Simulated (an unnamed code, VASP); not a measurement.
## Cross-check of HfO2 between VASP and the unnamed code

One calculation is typed for both programs; each brings its own data sets. How far apart do they land? The cell is taken from a series of runs on this material, whose earlier steps may have relaxed, scaled, displaced or heated it; both programs get it as it stands.

Program: the unnamed code. Level of theory: plane waves, with VASP 6.6.1 beside it; PBE. Results are calculated unless marked as measured.

## (1) The starting structure

The cell holds 3 atoms: 1 Hf and 2 O. Its edges and angles: a = 3.285 Å, b = 3.285 Å, c = 28.308 Å, α = 90.0°, β = 90.0°, γ = 120.0°. Vacuum lies along c.

## (2) VASP: zone-centre phonons, PBE, pair 1

Second derivatives magnify differences that forces hide, and they need a tight electronic threshold.

Lines of VASP's logs that name or quote its potential files are left out.

INCAR

```
SYSTEM = HfO2
PREC = Accurate
ENCUT = 600
EDIFF = 1E-08
NELM = 120
ISMEAR = 0
SIGMA = 0.01
LREAL = .FALSE.
ALGO = Normal
GGA = PE
NBANDS = 17
LASPH = .TRUE.
LORBIT = 11
LWAVE = .FALSE.
LCHARG = .FALSE.
ISIF = 2
LDIPOL = .TRUE.
IDIPOL = 3
DIPOL = 0.5 0.5 0.353
LVHAR = .TRUE.
IBRION = 8
GGA_COMPAT = .FALSE.
EFERMI = MIDGAP
NELMDL = -8
KPAR = 2
```

POSCAR

```
HfO2
1.0
    3.2849071112      0.0000000000      0.0000000000
   -1.6424535556      2.8448130074      0.0000000000
    0.0000000000      0.0000000000     28.3080000000
Hf O
1 2
Direct
    0.0000000000      0.0000000000      0.3532570298
    0.3333333333      0.6666666667      0.3869892922
    0.6666666667      0.3333333333      0.3195247674
```

KPOINTS

```
Automatic mesh
0
Gamma
9 9 1
0 0 0
```

Potentials, in the order of the species: Hf_pv and O (PBE family, release 64).

Run with:

```
> mpirun -np 2 vasp_std
```

Numbers of over 12 decimals in the logs are rounded to 6 here.

Output:

```text
[banner, memory and clock lines left out]
running    2 mpi-ranks, on    1 nodes
 distrk:  each k-point on    1 cores,    2 groups
 distr:  one band on    1 cores,    1 groups

 POSCAR found type information on POSCAR HfO
 POSCAR found :  2 types and       3 ions
 LDA part: xc-table for (Slater+PW92), standard interpolation
 POSCAR, INCAR and KPOINTS ok, starting setup
 FFT: planning ... GRIDC
 FFT: planning ... GRID_SOFT
 FFT: planning ... GRID
 WAVECAR not read
 entering main loop
       N       E                     dE             d eps       ncg     rms          rms(c)
DAV:   1     0.150812354946E+03    0.15081E+03   -0.10706E+04   504   0.106E+03
DAV:   2    -0.114143968441E+02   -0.16223E+03   -0.15528E+03   551   0.219E+02
DAV:   3    -0.349787764919E+02   -0.23564E+02   -0.23486E+02   457   0.866E+01
DAV:   4    -0.355165549756E+02   -0.53778E+00   -0.53626E+00   610   0.142E+01
DAV:   5    -0.355224834074E+02   -0.59284E-02   -0.59230E-02   552   0.145E+00
DAV:   6    -0.355226369775E+02   -0.15357E-03   -0.15354E-03   599   0.225E-01
DAV:   7    -0.355226421960E+02   -0.52185E-05   -0.52182E-05   583   0.383E-02
DAV:   8    -0.355226423943E+02   -0.19825E-06   -0.19813E-06   592   0.762E-03    0.526E+01
DAV:   9    -0.300473662360E+02    0.54753E+01   -0.31087E+01   463   0.349E+01    0.457E+01
DAV:  10    -0.298747619331E+02    0.17260E+00   -0.19219E+00   483   0.106E+01    0.228E+01
DAV:  11    -0.298285217197E+02    0.46240E-01   -0.31205E-01   599   0.382E+00    0.354E+00
DAV:  12    -0.298197444223E+02    0.87773E-02   -0.28812E-02   556   0.144E+00    0.227E+00
DAV:  13    -0.298186305409E+02    0.11139E-02   -0.36407E-03   631   0.412E-01    0.269E-01
DAV:  14    -0.298186764016E+02   -0.45861E-04   -0.31397E-04   478   0.126E-01    0.260E-01
[...]
DAV:  22    -0.298195446341E+02   -0.15791E-04   -0.36931E-07   592   0.224E-03    0.176E-03
DAV:  23    -0.298195586100E+02   -0.13976E-04   -0.50420E-07   522   0.209E-03    0.402E-04
DAV:  24    -0.298195606211E+02   -0.20111E-05   -0.30173E-08   542   0.585E-04    0.330E-04
DAV:  25    -0.298195622158E+02   -0.15947E-05   -0.59135E-09   409   0.325E-04    0.137E-04
DAV:  26    -0.298195625803E+02   -0.36450E-06   -0.12194E-09   437   0.163E-04    0.118E-04
DAV:  27    -0.298195627310E+02   -0.15070E-06   -0.68964E-10   384   0.104E-04    0.250E-05
DAV:  28    -0.298195627572E+02   -0.26212E-07    0.50744E-11   394   0.518E-05    0.246E-05
DAV:  29    -0.298195627660E+02   -0.88396E-08    0.18712E-10   408   0.320E-05
   1 F= -.29819563E+02 E0= -.29819563E+02  d E =0.000000E+00
 Linear response reoptimize wavefunctions to high precision
DAV:   1    -0.298195627699E+02   -0.38413E-08    0.21129E-10   413   0.188E-05
DAV:   2    -0.298195627699E+02   -0.21828E-10    0.22159E-10   408   0.371E-06
 Linear response DOF=           4
 Linear response progress:
  Degree of freedom:   1/  4
       N       E                     dE             d eps       ncg     rms          rms(c)
RMM:   1    -0.223739693730E+00   -0.22374E+00    0.25659E+00  1040   0.101E+01
RMM:   2    -0.218761903584E+00    0.49778E-02   -0.29874E-02  1329   0.117E+00    0.905E-01
RMM:   3    -0.217888679905E+00    0.87322E-03   -0.10597E-03  1497   0.181E-01    0.502E-01
RMM:   4    -0.217104557765E+00    0.78412E-03   -0.20796E-04  1718   0.939E-02    0.202E-01
RMM:   5    -0.216721062816E+00    0.38349E-03   -0.25429E-05  1712   0.388E-02    0.171E-02
RMM:   6    -0.216742180247E+00   -0.21117E-04   -0.48724E-06  1758   0.128E-02    0.216E-02
RMM:   7    -0.216743321198E+00   -0.11410E-05   -0.94772E-07  1913   0.421E-03    0.157E-02
RMM:   8    -0.216731682729E+00    0.11638E-04   -0.86899E-08  1754   0.233E-03    0.117E-03
RMM:   9    -0.216730260022E+00    0.14227E-05   -0.39657E-06  1949   0.735E-04    0.132E-04
RMM:  10    -0.216730368817E+00   -0.10880E-06   -0.18531E-06  1850   0.324E-04    0.131E-04
RMM:  11    -0.216730484452E+00   -0.11563E-06   -0.12894E-06  1947   0.223E-04    0.104E-04
RMM:  12    -0.216730509639E+00   -0.25187E-07   -0.72037E-07  1868   0.184E-04    0.280E-05
RMM:  13    -0.216730532716E+00   -0.23078E-07   -0.48777E-07  1802   0.169E-04    0.143E-05
RMM:  14    -0.216730534788E+00   -0.20713E-08   -0.32798E-07  1702   0.160E-04    0.142E-05
RMM:  15    -0.216730538782E+00   -0.39945E-08   -0.25522E-07  1672   0.156E-04    0.571E-06
RMM:  16    -0.216730537884E+00    0.89804E-09   -0.12709E-07  1541   0.154E-04    0.369E-06
RMM:  17    -0.216730538447E+00   -0.56311E-09   -0.16912E-07  1536   0.152E-04    0.269E-06
RMM:  18    -0.216730539481E+00   -0.10339E-08   -0.86051E-08  1556   0.152E-04    0.610E-07
 first order change of Fermi-energy   0.22453E-03
 force on displaced ion       1 direction 1 :  -5.536   0.000   0.000
 Linear response progress:
  Degree of freedom:   2/  4
       N       E                     dE             d eps       ncg     rms          rms(c)
RMM:   1    -0.299052881914E+00   -0.29905E+00    0.18001E+00   543   0.902E+00
RMM:   2    -0.295076459835E+00    0.39764E-02   -0.30414E-02   693   0.120E+00    0.254E-01
RMM:   3    -0.288141189694E+00    0.69353E-02   -0.12984E-02   720   0.515E-01    0.228E-01
RMM:   4    -0.286764617070E+00    0.13766E-02   -0.16572E-03   809   0.246E-01    0.178E-01
RMM:   5    -0.286000479918E+00    0.76414E-03   -0.75541E-04   813   0.133E-01    0.142E-01
RMM:   6    -0.285830161198E+00    0.17032E-03   -0.17525E-03   824   0.197E-01    0.300E-02
RMM:   7    -0.285980540911E+00   -0.15038E-03   -0.25362E-04   861   0.706E-02    0.205E-02
RMM:   8    -0.286257613421E+00   -0.27707E-03   -0.50219E-05   837   0.293E-02    0.523E-03
RMM:   9    -0.286381550969E+00   -0.12394E-03   -0.27106E-05   877   0.176E-02    0.389E-03
RMM:  10    -0.286464657423E+00   -0.83106E-04   -0.18330E-05   779   0.103E-02    0.220E-03
RMM:  11    -0.286529265808E+00   -0.64608E-04   -0.17195E-05   772   0.883E-03    0.135E-03
RMM:  12    -0.286525912462E+00    0.33533E-05   -0.49567E-06   801   0.286E-03    0.624E-04
RMM:  13    -0.286532072435E+00   -0.61600E-05   -0.65523E-06   806   0.308E-03    0.404E-04
RMM:  14    -0.286525888388E+00    0.61840E-05   -0.65597E-06   805   0.121E-03    0.314E-04
[...]
RMM:  31    -0.286506027080E+00    0.15590E-08   -0.68029E-07   744   0.170E-04    0.250E-07
RMM:  32    -0.286506028551E+00   -0.14712E-08   -0.76255E-07   740   0.170E-04    0.183E-07
RMM:  33    -0.286506027076E+00    0.14755E-08   -0.70798E-07   743   0.170E-04    0.283E-07
RMM:  34    -0.286506028578E+00   -0.15025E-08   -0.86158E-07   747   0.170E-04    0.143E-07
RMM:  35    -0.286506028022E+00    0.55613E-09   -0.77001E-07   752   0.170E-04    0.178E-07
RMM:  36    -0.286506027878E+00    0.14473E-09   -0.76936E-07   750   0.170E-04    0.151E-07
RMM:  37    -0.286506028031E+00   -0.15365E-09   -0.66332E-07   750   0.170E-04    0.192E-07
RMM:  38    -0.286506028669E+00   -0.63762E-09   -0.77511E-07   757   0.170E-04    0.180E-07
 first order change of Fermi-energy   0.18291E+00
 force on displaced ion       1 direction 3 :   0.000  -0.000 -31.367
 Linear response progress:
  Degree of freedom:   3/  4
       N       E                     dE             d eps       ncg     rms          rms(c)
RMM:   1    -0.367898016907E+00   -0.36790E+00    0.29568E-01  3197   0.388E+00
RMM:   2    -0.360564132685E+00    0.73339E-02   -0.11918E-02  2345   0.698E-01    0.823E-01
RMM:   3    -0.361926596077E+00   -0.13625E-02   -0.10415E-03  2302   0.197E-01    0.491E-01
RMM:   4    -0.364239591860E+00   -0.23130E-02   -0.80800E-04  2225   0.192E-01    0.387E-02
RMM:   6    -0.363908054278E+00    0.92039E-04   -0.41062E-06  2551   0.123E-02    0.266E-02
RMM:   7    -0.363892360274E+00    0.15694E-04   -0.38270E-07  2385   0.435E-03    0.109E-02
RMM:   8    -0.363877065540E+00    0.15295E-04   -0.20190E-07  2470   0.235E-03    0.136E-03
RMM:   9    -0.363882178669E+00   -0.51131E-05    0.34820E-08  2708   0.831E-04    0.795E-04
RMM:  10    -0.363882565728E+00   -0.38706E-06   -0.74985E-08  2691   0.308E-04    0.163E-04
RMM:  11    -0.363882127775E+00    0.43795E-06   -0.97221E-08  2664   0.218E-04    0.124E-04
RMM:  12    -0.363882131392E+00   -0.36173E-08   -0.15865E-07  2762   0.157E-04    0.845E-06
RMM:  13    -0.363882149981E+00   -0.18589E-07   -0.11471E-07  2764   0.147E-04    0.530E-06
RMM:  14    -0.363882174610E+00   -0.24629E-07   -0.63281E-08  2653   0.143E-04    0.499E-06
RMM:  15    -0.363882164613E+00    0.99971E-08   -0.16597E-08  2654   0.142E-04    0.178E-06
 first order change of Fermi-energy   0.48501E-04
 force on displaced ion       2 direction 1 :  -8.547   0.002   0.003
 Linear response progress:
  Degree of freedom:   4/  4
       N       E                     dE             d eps       ncg     rms          rms(c)
RMM:   1    -0.397832255677E+00   -0.39783E+00    0.26394E-01   970   0.386E+00
RMM:   2    -0.383265542412E+00    0.14567E-01   -0.10308E-02   718   0.694E-01    0.693E-01
RMM:   3    -0.383854713426E+00   -0.58917E-03   -0.38389E-03   695   0.320E-01    0.433E-01
RMM:   4    -0.384960091178E+00   -0.11054E-02   -0.16426E-03   723   0.227E-01    0.116E-01
RMM:   5    -0.384989121863E+00   -0.29031E-04   -0.40565E-04   706   0.108E-01    0.364E-02
RMM:   6    -0.384812797579E+00    0.17632E-03   -0.20853E-05   738   0.241E-02    0.206E-02
RMM:   7    -0.384786163097E+00    0.26634E-04   -0.15836E-06   742   0.782E-03    0.679E-03
RMM:   8    -0.384785908515E+00    0.25458E-06   -0.11214E-06   716   0.483E-03    0.212E-03
RMM:   9    -0.384791492974E+00   -0.55845E-05   -0.42942E-07   755   0.233E-03    0.767E-04
RMM:  10    -0.384798821313E+00   -0.73283E-05   -0.55321E-07   736   0.226E-03    0.820E-04
RMM:  11    -0.384794494422E+00    0.43269E-05   -0.85184E-07   793   0.232E-03    0.652E-04
RMM:  12    -0.384791561917E+00    0.29325E-05    0.10814E-06   798   0.118E-03    0.238E-04
RMM:  13    -0.384788604514E+00    0.29574E-05    0.17005E-06   792   0.716E-04    0.452E-04
RMM:  14    -0.384786544093E+00    0.20604E-05    0.23678E-06   797   0.428E-04    0.188E-04
[...]
RMM:  18    -0.384784012095E+00    0.32715E-06    0.38528E-07   804   0.199E-04    0.354E-05
RMM:  19    -0.384783952008E+00    0.60087E-07    0.34803E-07   802   0.179E-04    0.110E-05
RMM:  20    -0.384783987566E+00   -0.35558E-07    0.19621E-07   797   0.163E-04    0.637E-06
RMM:  21    -0.384784056098E+00   -0.68532E-07    0.16771E-07   795   0.157E-04    0.654E-06
RMM:  22    -0.384784090325E+00   -0.34227E-07    0.76418E-08   802   0.146E-04    0.340E-06
RMM:  23    -0.384784119060E+00   -0.28734E-07    0.34639E-08   772   0.144E-04    0.164E-06
RMM:  24    -0.384784135518E+00   -0.16458E-07    0.19634E-08   757   0.143E-04    0.599E-07
RMM:  25    -0.384784141754E+00   -0.62362E-08    0.56745E-08   724   0.142E-04    0.365E-07
 first order change of Fermi-energy  -0.28090E+01
 force on displaced ion       2 direction 3 :  -0.000   0.000 -13.232
 Linear response finished
```

From OUTCAR (step 2):

```text
ion  position               nearest neighbor table
   1  0.000  0.000  0.353-   2 2.12   3 2.12   3 2.12   2 2.12   3 2.12   2 2.12
   2  0.333  0.667  0.387-   1 2.12   1 2.12   1 2.12
   3  0.667  0.333  0.320-   1 2.12   1 2.12   1 2.12

  LATTYP: Found a hexagonal cell.
 ALAT       =     3.2849071112
 C/A-ratio  =     8.6175952749

 Subroutine GETGRP returns: Found 12 space group operations
 (whereof  6 operations were pure point group operations)

The static configuration has the point symmetry C_3v.
 The point group associated with its full space group is D_3d.

 Found     12 irreducible k-points:

   k-points           NKPTS =     12   k-points in BZ     NKDIM =     12   number of bands    NBANDS=     17

   dimension x,y,z NGX =    28 NGY =   28 NGZ =  240
   dimension x,y,z NGXF=    56 NGYF=   56 NGZF=  480

   ENCUT  =  600.0 eV  44.10 Ry    6.64 a.u.   6.56  6.56 56.54*2*pi/ulx,y,z

   NELECT =      22.0000    total number of electrons

 k-points in reciprocal lattice and weights: Automatic mesh
   0.00000000  0.00000000  0.00000000       0.012
   0.11111111  0.00000000  0.00000000       0.074
   0.22222222  0.00000000  0.00000000       0.074
   0.33333333  0.00000000  0.00000000       0.074
   0.44444444  0.00000000  0.00000000       0.074
   0.11111111  0.11111111  0.00000000       0.074
   0.22222222  0.11111111  0.00000000       0.148
   0.33333333  0.11111111  0.00000000       0.148
   0.44444444  0.11111111  0.00000000       0.074
   0.22222222  0.22222222  0.00000000       0.074
   0.33333333  0.22222222  0.00000000       0.148
   0.33333333  0.33333333  0.00000000       0.025

 dipolmoment           0.000000      0.000000      0.000000 electrons x Angstroem

 average (electrostatic) potential at core
       1 -47.2078       2 -79.4742       3 -79.4742

  Total       -1.9503531     -1.9503531     -0.4641820      0.0000000      0.0000000      0.0000000
  in kB      -11.8123912    -11.8123912     -2.8113369      0.0000000      0.0000000      0.0000000
  external PRESSURE =      -8.8120398 kB  Pullay stress =       0.0000000 kB

  energy-cutoff  :      600.00
  volume of cell :      264.54
      direct lattice vectors                 reciprocal lattice vectors
     3.284907111  0.000000000  0.000000000     0.304422611  0.175758476  0.000000000
    -1.642453556  2.844813007  0.000000000     0.000000000  0.351516953  0.000000000
     0.000000000  0.000000000 28.308000000     0.000000000  0.000000000  0.035325703

 POSITION                                       TOTAL-FORCE (eV/Angst)
 -----------------------------------------------------------------------------------
      0.00000      0.00000     10.00000        -0.000000     -0.000000     -0.000000
     -0.00000      1.89654     10.95489        -0.000000      0.000000     -0.197847
      1.64245      0.94827      9.04511         0.000000     -0.000000      0.197847
 -----------------------------------------------------------------------------------
    total drift:                               -0.000000      0.000000      0.000018

 Eigenvectors and eigenvalues of the dynamical matrix
 ----------------------------------------------------

   1 f  =   15.839866 THz    99.524813 2PiTHz  528.361058 cm-1    65.508393 meV
             X         Y         Z           dx          dy          dz
      0.000000  0.000000 10.000000    -0.000000   -0.000000   -0.000000
     -0.000000  1.896542 10.954893    -0.000000   -0.000000   -0.707107
      1.642454  0.948271  9.045107     0.000000    0.000000    0.707107

   2 f  =   14.801025 THz    92.997583 2PiTHz  493.709053 cm-1    61.212094 meV
             X         Y         Z           dx          dy          dz
      0.000000  0.000000 10.000000    -0.000000    0.000000    0.000000
     -0.000000  1.896542 10.954893     0.000006    0.707107    0.000000
      1.642454  0.948271  9.045107    -0.000006   -0.707107    0.000000

   3 f  =   14.801025 THz    92.997583 2PiTHz  493.709053 cm-1    61.212094 meV
             X         Y         Z           dx          dy          dz
      0.000000  0.000000 10.000000     0.000000   -0.000000   -0.000000
     -0.000000  1.896542 10.954893     0.707107   -0.000006    0.000000
      1.642454  0.948271  9.045107    -0.707107    0.000006    0.000000

   4 f  =   14.070673 THz    88.408649 2PiTHz  469.347146 cm-1    58.191603 meV
             X         Y         Z           dx          dy          dz
      0.000000  0.000000 10.000000    -0.000000   -0.000000    0.472795
     -0.000000  1.896542 10.954893     0.000000    0.000000   -0.623083
      1.642454  0.948271  9.045107    -0.000000   -0.000000   -0.623083

   5 f  =    7.044395 THz    44.261242 2PiTHz  234.975739 cm-1    29.133265 meV
             X         Y         Z           dx          dy          dz
      0.000000  0.000000 10.000000     0.000005   -0.390837   -0.000000
     -0.000000  1.896542 10.954893    -0.000008    0.650863   -0.000000
      1.642454  0.948271  9.045107    -0.000008    0.650863   -0.000000

   6 f  =    7.044395 THz    44.261242 2PiTHz  234.975739 cm-1    29.133265 meV
             X         Y         Z           dx          dy          dz
      0.000000  0.000000 10.000000    -0.390837   -0.000005    0.000000
     -0.000000  1.896542 10.954893     0.650863    0.000008   -0.000000
      1.642454  0.948271  9.045107     0.650863    0.000008    0.000000

   7 f/i=    0.007129 THz     0.044795 2PiTHz    0.237807 cm-1     0.029484 meV
             X         Y         Z           dx          dy          dz
      0.000000  0.000000 10.000000    -0.442319    0.807218   -0.000000
     -0.000000  1.896542 10.954893    -0.132804    0.242363   -0.000000
      1.642454  0.948271  9.045107    -0.132804    0.242363   -0.000000

   8 f/i=    0.007129 THz     0.044795 2PiTHz    0.237807 cm-1     0.029484 meV
             X         Y         Z           dx          dy          dz
      0.000000  0.000000 10.000000     0.807218    0.442319   -0.000000
     -0.000000  1.896542 10.954893     0.242363    0.132804   -0.000000
      1.642454  0.948271  9.045107     0.242363    0.132804   -0.000000

   9 f/i=    1.297190 THz     8.150487 2PiTHz   43.269609 cm-1     5.364745 meV
             X         Y         Z           dx          dy          dz
      0.000000  0.000000 10.000000     0.000000   -0.000000   -0.881172
     -0.000000  1.896542 10.954893     0.000000   -0.000000   -0.334317
      1.642454  0.948271  9.045107     0.000000   -0.000000   -0.334317

 ELASTIC MODULI CONTR FROM IONIC RELAXATION (kBar)
 Direction    XX          YY          ZZ          XY          YZ          ZX
 --------------------------------------------------------------------------------
 XX        -117.7942   -106.0163   -146.5554      0.0000     29.2072     -0.0000
 YY        -106.0163   -117.7942   -146.5554      0.0000    -29.2072     -0.0000
 ZZ        -146.5554   -146.5554   -191.9345      0.0000     -0.0000     -0.0000
 XY           0.0000      0.0000      0.0000     -5.8889      0.0000     31.9200
 YZ          29.2072    -29.2072     -0.0000      0.0000   -144.8579     -0.0000
 ZX          -0.0000     -0.0000     -0.0000     31.9200     -0.0000   -173.0175
 --------------------------------------------------------------------------------

 vacuum level on the upper side and lower side of the slab         1.383         1.383
```

The gap is read on the k-mesh alone, so it is an upper bound where the band edges lie off the mesh. Energies printed during the response cycles are not total energies of the cell. Harder data sets than Hf_pv exist (the GW ones), and pressures, volumes and forces can shift noticeably with them.

## Going back: the dipole correction in a response run

The input of VASP's phonon run in step 2 combines linear response (IBRION = 8) with the dipole correction (LDIPOL). VASP doesn't warn of that, but in this version the combination can spoil the modes that move atoms along the normal. The modes show it: a free slab can be moved in any direction at no cost, so three of them must be zero, yet only two lie within 10 cm⁻¹ of zero.

The rerun leaves the dipole correction out. Changes to INCAR:

```diff
-LDIPOL = .TRUE.
-IDIPOL = 3
-DIPOL = 0.5 0.5 0.353
-LVHAR = .TRUE.
-KPAR = 2
+KPAR = 4
```

KPAR shares the k points among the ranks. Before and after:

| run | LDIPOL |
| --- | --- |
| first run | on |
| rerun | off |
| finite displacements | on |

The modes in cm⁻¹, with imaginary ones negative and each column sorted, so that a row need not be the same vibration throughout:

| no. | first run | rerun | finite displacements |
| --- | --- | --- | --- |
| 1 | -43.3 | -0.2 | -0.1 |
| 2 | -0.2 | -0.2 | -0.1 |
| 3 | -0.2 | 0.0 | 0.0 |
| 4 | 235.0 | 235.0 | 235.6 |
| 5 | 235.0 | 235.0 | 235.6 |
| 6 | 469.3 | 493.7 | 493.8 |
| 7 | 493.7 | 493.7 | 493.8 |
| 8 | 493.7 | 506.3 | 512.6 |
| 9 | 528.4 | 527.2 | 527.1 |

Finite displacements (IBRION = 6) are an independent check, and do work with the dipole correction. Row by row, the rerun and that check differ by at most 6.4 cm⁻¹. Differences are taken before rounding. The first run was on 2 MPI ranks of AMD EPYC 9R45 (Zen 5), shared host. The new runs used another build of VASP 6.6.1, on 4 MPI ranks of AMD EPYC (Zen 3) in a virtual machine, shared host.

Row by row, the first run and the rerun differ most at no. 1 (-43.3 against -0.2 cm⁻¹), no. 6 (469.3 against 493.7 cm⁻¹) and no. 8 (493.7 against 506.3 cm⁻¹). These values supersede the first ones. Other numbers and conclusions above still rest on the first settings, and may be off too.

(Continued in part 2 of 3.)

[Lines on the potential files, build, host, timing and source positions are cut from VASP's logs without a mark.]

[Logs are printed without paths, hosts, clocks, repeated set-up lines and the standing remarks that a program may print on its own settings, such as how far it seeks lower states.]

[Hosts, paths, dates, database ids (printed as entryN), source tags and the programs' standing remarks are cut or masked in the printed files.]

[VASP runs that did not converge can be left out without a line of their own.]
